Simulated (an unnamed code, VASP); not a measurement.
# Cross-check of SnTe2 between VASP and the unnamed code, part 2 of 2

Aim: how closely do two programs agree when they are given the same cell, functional and k mesh? The cell is taken from a series of runs on this material, whose earlier steps may have relaxed, scaled, displaced or heated it; both programs get it as it stands.

VASP 6.6.1 and the unnamed code.

So far: Set-up; VASP: zone-centre phonons, PBE.

## (3) the unnamed code: zone-centre phonons, PBE

Level of this step: the unnamed code beside VASP: Kohn-Sham DFT, plane waves, PBE (unnamed code).

The unnamed code runs on its PAW soft_1 files.

The same cell, functional, mesh and smearing now go to the unnamed code, which takes its cutoff from its data sets.

The input, input.yaml:

```yaml
crystal:
  lattice:
    - [3.8402042712, 0.0, 0.0]
    - [-1.9201021356, 3.2927865887, 0.0]
    - [0.0, 0.0, 32.41096548]
  atoms:
    - { symbol: Sn, position: [0.331921587, 0.6638431739, 0.3085375537] }
    - { symbol: Te, position: [0.6673725398, 0.3347450797, 0.3746370601] }
    - { symbol: Te, position: [0.6673725398, 0.3347450797, 0.2424380472] }
  periodic: [true, true, false]
kpoints:
  mp_grid: { grid: [12, 12, 1] }
hamiltonian:
  xc: pbe
  pseudopotentials: { kind: paw, paw: { folder: soft_1 } }
scf:
  occupations: { method: methfessel_paxton, width: 0.2 }
output:
  eigenvalues: true
phonons:
  method: dfpt
```

Started as:

```bash
> dft run input.yaml --threads 4 --pin off --max-ram 16384MiB --backend cpu --events-out ev --progress --plain --runs-dir out
```

Numbers of over 12 decimals in the logs are rounded to 6 here.

The log of the run:

```text
Warning: crystal.symmetry: narrowed to the stabiliser of the run's FFT grids — unitary ops 4 → 2. A phonons.method: dfpt run fills in the rows of the dynamical matrix that it does not solve by its symmetry operations, which is exact only for operations that map its FFT grids onto themselves: filled in by any other, the frequencies could depend on the order in which like atoms are typed, or, by more than the grids' own error, on where the crystal sits among the grids' points. Excluded: 2 operations. The run can therefore solve more perturbations, solve them on more k-points, or both, and cost more. [rest of the remark cut]
Engine: dft, aarch64-unknown-linux-gnu
Pseudopotentials: kind: paw
Pseudopotential: Sn, paw, valence charge 14, recommended cutoff 420 eV (normal), soft_1/Sn.paw
Pseudopotential: Te, paw, valence charge 16, recommended cutoff 420 eV (normal), soft_1/Te.paw
Functional definition: PBE
  parameter kappa = 0.804
  parameter beta = 0.066725
  exchange = pbe_x(kappa = kappa, mu = beta*pi^2/3)
  correlation = pbe_c(beta = beta)
Crystal: 3 atoms, lattice volume = 409.836 Å³
Basis set: ecut = 420 eV, 8029 PW (Γ), exchange–correlation on 54×54×450 points (8 copies of the dense FFT grid, shifted against one another)
Bands: 28, of which v1, the nominal top of the filled ones, is band 23 counted from 1 (22 counted from 0)
Symmetry: 4 space group operations
k-points: 43 of 144 (irreducible under 2 space group operations, time reversal used)
Non-local potential: Sn, projectors of the file, l = 0: 2, l = 1: 2, l = 2: 2, l = 3: 1
Non-local potential: Te, projectors of the file, l = 0: 2, l = 1: 2, l = 2: 2, l = 3: 1
PAW form: soft (Blöchl's): semilocal exchange-correlation on the pseudo side does not see the compensation charge
PAW one-centre angular grid: Sn, 590 points (default); XC on 64 Gauss nodes
PAW one-centre angular grid: Te, 590 points (default); XC on 64 Gauss nodes
Initial density: superposition of atomic densities (neutral atoms: chi_scale 0, normalization atom)
Initial wavefunctions: pseudopotential atomic-orbital guess
Functional: x = pbe(κ = 0.804, μ = 0.219515), c = pbe(β = 0.066725)
iter 1 solved again at ethr=4.58e-4 eV; its pass at ethr=3.10e-3 eV (dr2=2.11e-1 eV) is discarded
SCF iter   1: F=—  HF=-19984.116416 eV  |F-HF|=—  |Δ(HF+E_count)|=         —  Δρ=6.05e-3  dr2=2.16e-1  ethr=4.58e-4  ⟨swp⟩=2.0  Hψ=10045  notcnv=0
preconditioner: auto → LDOS  [metal: Δε(μ)=0.020 eV  Ē_g=8.039 eV  σ=0.200 eV  W_gap=0.09  n_scr=22 (ndim 8)  ℏωp=7.3 eV  f_vac=0.735  D(μ)=2.47/eV (n_scr^D=10)  β→1.0]
SCF iter   2: F=—  HF=-19984.065992 eV  |F-HF|=—  |Δ(HF+E_count)|=   5.04e-2  S|Δr|=    0.00e0  Δρ=2.09e-3  dr2=2.04e-2  ethr=4.58e-4  ⟨swp⟩=3.4  Hψ=2560  notcnv=0
SCF iter   3: F=—  HF=-19984.071042 eV  |F-HF|=—  |Δ(HF+E_count)|=   5.05e-3  S|Δr|=    0.00e0  Δρ=1.08e-3  dr2=1.26e-2  ethr=4.44e-5  ⟨swp⟩=2.9  Hψ=2649  notcnv=0  defer=1
SCF iter   4: F=—  HF=-19984.068025 eV  |F-HF|=—  |Δ(HF+E_count)|=   3.02e-3  S|Δr|=    0.00e0  Δρ=2.10e-4  dr2=3.25e-4  ethr=2.74e-5  ⟨swp⟩=3.7  Hψ=2604  notcnv=0  defer=7
SCF iter   5: F=—  HF=-19984.067931 eV  |F-HF|=—  |Δ(HF+E_count)|=   9.36e-5  S|Δr|=    0.00e0  Δρ=5.87e-5  dr2=3.81e-5  ethr=7.07e-7  ⟨swp⟩=3.4  Hψ=2372  notcnv=0  defer=7
SCF iter   6: F=—  HF=-19984.067931 eV  |F-HF|=—  |Δ(HF+E_count)|=   8.26e-7  S|Δr|=    0.00e0  Δρ=1.23e-5  dr2=4.31e-7  ethr=8.28e-8  ⟨swp⟩=2.7  Hψ=2364  notcnv=0  defer=7
SCF iter   7: F=—  HF=-19984.067923 eV  |F-HF|=—  |Δ(HF+E_count)|=   7.73e-6  S|Δr|=    0.00e0  Δρ=2.47e-6  dr2=3.24e-8  ethr=9.37e-10  ⟨swp⟩=3.9  Hψ=2569  notcnv=0  defer=7
SCF iter   8: F=—  HF=-19984.067923 eV  |F-HF|=—  |Δ(HF+E_count)|=   9.47e-8  S|Δr|=    0.00e0  Δρ=7.35e-7  dr2=1.54e-9  ethr=7.04e-11  ⟨swp⟩=3.6  Hψ=2644  notcnv=0  defer=7
SCF iter   9: F=—  HF=-19984.067923 eV  |F-HF|=—  |Δ(HF+E_count)|=   5.13e-9  S|Δr|=    0.00e0  Δρ=1.95e-7  dr2=1.24e-10  ethr=3.35e-12  ⟨swp⟩=2.6  Hψ=2340  notcnv=0  defer=7
SCF iter  10: F=—  HF=-19984.067923 eV  |F-HF|=—  |Δ(HF+E_count)|=   1.51e-9  S|Δr|=    0.00e0  Δρ=7.58e-8  dr2=2.74e-11  ethr=1.00e-12  ⟨swp⟩=2.2  Hψ=1861  notcnv=0  defer=7
SCF iter  11: F=-19984.067923 eV  HF=-19984.067923 eV  |F-HF|=5.09e-11  |Δ(HF+E_count)|=  2.33e-10  S|Δr|=    0.00e0  Δρ=1.64e-8  dr2=6.58e-13  ethr=1.00e-12  ⟨swp⟩=15.3  Hψ=8601  notcnv=0
SCF 1 converged in 11 iterations: F = -19984.067923 eV  dr2 = 6.58e-13
  greatest PAW one-centre occupation: 0.998 electrons in one spin orbital (limit 2), on the Te atom at site 2 (counted from 0), in its partial waves of l = 2
DFPT response loops at Γ: preconditioner auto → none (partly filled bands, converged f_vac=0.738); β = 0.50; Broyden in place of MSR1
SCF converged after 11 iterations
Stability not checked: this state was not tested for a lower state beside it, because cold or Methfessel-Paxton smearing, or corrected tetrahedra, fill the levels in a way that the test cannot read (fill_not_monotonic; see scf.lower_state_search)
Free energy (F): -19984.067923 eV
Harris-Foulkes:  -19984.067923 eV  (|F-HF|=5.09e-11)
Internal energy: -19984.067890 eV  (E = F + TS)
E sigma→0 (E₀):  -19984.067915 eV
Entropy (-TS):   -0.000033 eV (-0.011 meV/atom)
Fermi energy:    -5.099985 eV
--- Per-component energies (eV) ---
  E_band       = -1250.363397
  E_kinetic    = 508.900564
  E_local      = -94579.978099  (includes V_loc(G=0)·N_el)
  E_nonlocal   = 275.067446
  E_hartree    = 46968.959699
  E_xc         = -369.408859
  E_vxc        = -282.001028  (∫ρ·V_xc dr)
  E_paw        = -13708.868323  (= ΣΔE_a)
  E_vpaw       = -1110.272073  (= ΣTr[D̂ρ^β])
  E_aug_tail   = 0.000469  (compensation charges beyond the density's cutoff)
  E_ewald      = 40921.259214
  E_smearing   = -0.000033  (= −TS)
  E_closure    = 0.000000  (closes the sum)
  Σ components = -19984.067923   (vs F -19984.067923, Δ=0.00e0)
--- Band table (eV; the first three rows and the last of 43) ---
  k-point 0: bands = [... 19 lower, -4.5055, -4.4544, -4.4152, -4.0067, -3.9434, -1.1125 (-1.1126°), -0.9701 (-0.9701°), -0.9135, ... 1 higher]
  k-point 1: bands = [... 19 lower, -5.3391, -4.6846, -4.5195, -4.1115, -4.0090, -1.3809 (-1.3809°), -0.8777 (-0.8777°), -0.8557, ... 1 higher]
  k-point 2: bands = [... 19 lower, -6.5293, -5.6390, -5.0968, -4.3743, -3.9825, -2.1472, -0.7754 (-0.7754°), -0.5389, ... 1 higher]
  k-point 42: bands = [... 19 lower, -8.2200, -8.1060, -6.7330, -5.9445, -5.2100, -3.3200, -1.1869, -1.0408, ... 1 higher]
  ° read free of the cell's end (the report's vacuum.weakly_bound_levels)
--- Phonons (Γ-DFPT): 9 representative perturbations + reference, on 43 of 144 k-points (Σ response iterations 34) ---
  ASR residual: 2.754e-4 → 0.000e0 eV/Å²; symmetrization residual: 9.446e-5 eV/Å²
  The last average, over the group as it would stand without the narrowing to the FFT grids, took up to 2.979e-5 eV/Å² of the zone centre's force constants
  ASR residual per site (eV/Å²): 2.75e-4 7.90e-5 6.40e-5
  Γ frequencies (cm⁻¹): 0.00 0.00 0.00 51.70 52.69 82.72 83.04 96.90 101.93
  non-analytic LO–TO correction: not included (Born effective charges unavailable; polar crystals: no LO–TO splitting at Γ)
```

It took 2.5 min on 4 threads of Arm Neoverse V1, shared host; peak memory 1.9 GiB.

Reading the cycles: dr2 is the Hartree energy of the density residual (eV), the measure of convergence; HF is the Harris–Foulkes estimate of the energy, which meets the free energy F at convergence.

## (4) Side by side

Known differences besides the potentials themselves: the unnamed code cuts the interaction across the vacuum, VASP repeats the sheet with a dipole correction (LDIPOL); the data sets hold 46 valence electrons in the unnamed code (on its PAW soft_1 files) and 26 in VASP; the cutoff is 420 eV in the unnamed code and 500 eV in VASP. Total energies have different zeros and are not compared.

The two programs side by side:

```
                              quantity  unnamed  VASP  difference
frequency 1 of the sorted lists (cm⁻¹)     0.0  -61.8       +61.8
```

That frequency is where the two lists differ most. Here are all the zone-centre modes by rising frequency (cm⁻¹; imaginary ones negative). Three are rigid translations and should lie at zero:

```
program                                                  modes
 unnamed    0.0, 0.0, 0.0, 51.7, 52.7, 82.7, 83.0, 96.9, 101.9
   VASP  -61.8, -0.7, -0.3, 51.9, 52.9, 82.3, 82.4, 94.1, 96.7
```

Not compared: the zone-centre modes one by one (VASP has an acoustic mode far from zero). Where the cell holds vacuum, a pressure given here is an average over it and none of the material.

## (5) Results

| Item | Value |
| --- | --- |
| difference in frequency 1 of the sorted lists (zone-centre phonons, PBE) | 62 cm⁻¹ |

The difference in frequency 1 of the sorted lists is 62 cm⁻¹ (zone-centre phonons, PBE). The data sets hold unlike numbers of valence electrons (46 in the unnamed code and 26 in VASP), so part of the differences may come from the potentials. What causes the difference of the zone-centre phonons, PBE pair stays open here. How closely two codes agree says nothing of how well the functional describes the real material.

## Going back: the dipole correction in a response run

The input and log of the run discussed here aren't shown above.

The input of VASP's phonon run of SnTe2 at PBE combines linear response (IBRION = 8) with the dipole correction (LDIPOL). VASP doesn't warn of that, but in this version the combination can spoil the modes that move atoms along the normal. The modes show it: a free slab can be moved in any direction at no cost, so three of them must be zero, yet only two lie within 10 cm⁻¹ of zero.

The rerun leaves the dipole correction out. Changes to INCAR:

```diff
-LDIPOL = .TRUE.
-IDIPOL = 3
-DIPOL = 0.5 0.5 0.309
-LVHAR = .TRUE.
-KPAR = 2
+KPAR = 8
```

KPAR shares the k points among the ranks. The runs of the test:

| run | LDIPOL |
| --- | --- |
| first run | on |
| rerun | off |
| finite displacements | on |

The modes in cm⁻¹, with imaginary ones negative and each column sorted, so that a row need not be the same vibration throughout:

| no. | first run | rerun | finite displacements | unnamed code, unchanged |
| --- | --- | --- | --- | --- |
| 1 | -61.8 | -0.7 | -0.4 | 0.0 |
| 2 | -0.7 | -0.3 | -0.1 | 0.0 |
| 3 | -0.3 | -0.2 | -0.1 | 0.0 |
| 4 | 51.9 | 51.9 | 51.7 | 51.7 |
| 5 | 52.9 | 52.9 | 52.8 | 52.7 |
| 6 | 82.3 | 82.3 | 82.7 | 82.7 |
| 7 | 82.4 | 82.4 | 82.7 | 83.0 |
| 8 | 94.1 | 96.7 | 96.6 | 96.9 |
| 9 | 96.7 | 102.7 | 102.6 | 101.9 |

Finite displacements (IBRION = 6) are an independent check, and do work with the dipole correction. Row by row, the rerun and that check differ by at most 0.5 cm⁻¹. Differences are taken before rounding. The first run was on 2 MPI ranks of Intel Xeon Platinum 8259CL at 2.50GHz (Skylake/Cascade Lake), shared host. The new runs used another build of VASP 6.6.1, on 8 MPI ranks of AMD EPYC (Zen 4) in a virtual machine, shared host.

Row by row, the first run and the rerun differ most at no. 1 (-61.8 against -0.7 cm⁻¹) and no. 9 (96.7 against 102.7 cm⁻¹). Row by row, the rerun and the unnamed code differ by at most 0.8 cm⁻¹. These values supersede the first ones. Other numbers and conclusions above still rest on the first settings, and may be off too.

[Lines on the potential files, build, host, timing and source positions are cut from VASP's logs without a mark.]

[Logs are printed without paths, hosts, clocks, repeated set-up lines and the standing remarks that a program may print on its own settings, such as how far it seeks lower states.]

[Hosts, paths, dates, database ids (printed as entryN), source tags and the programs' standing remarks are cut or masked in the printed files.]

[VASP runs that did not converge can be left out without a line of their own.]
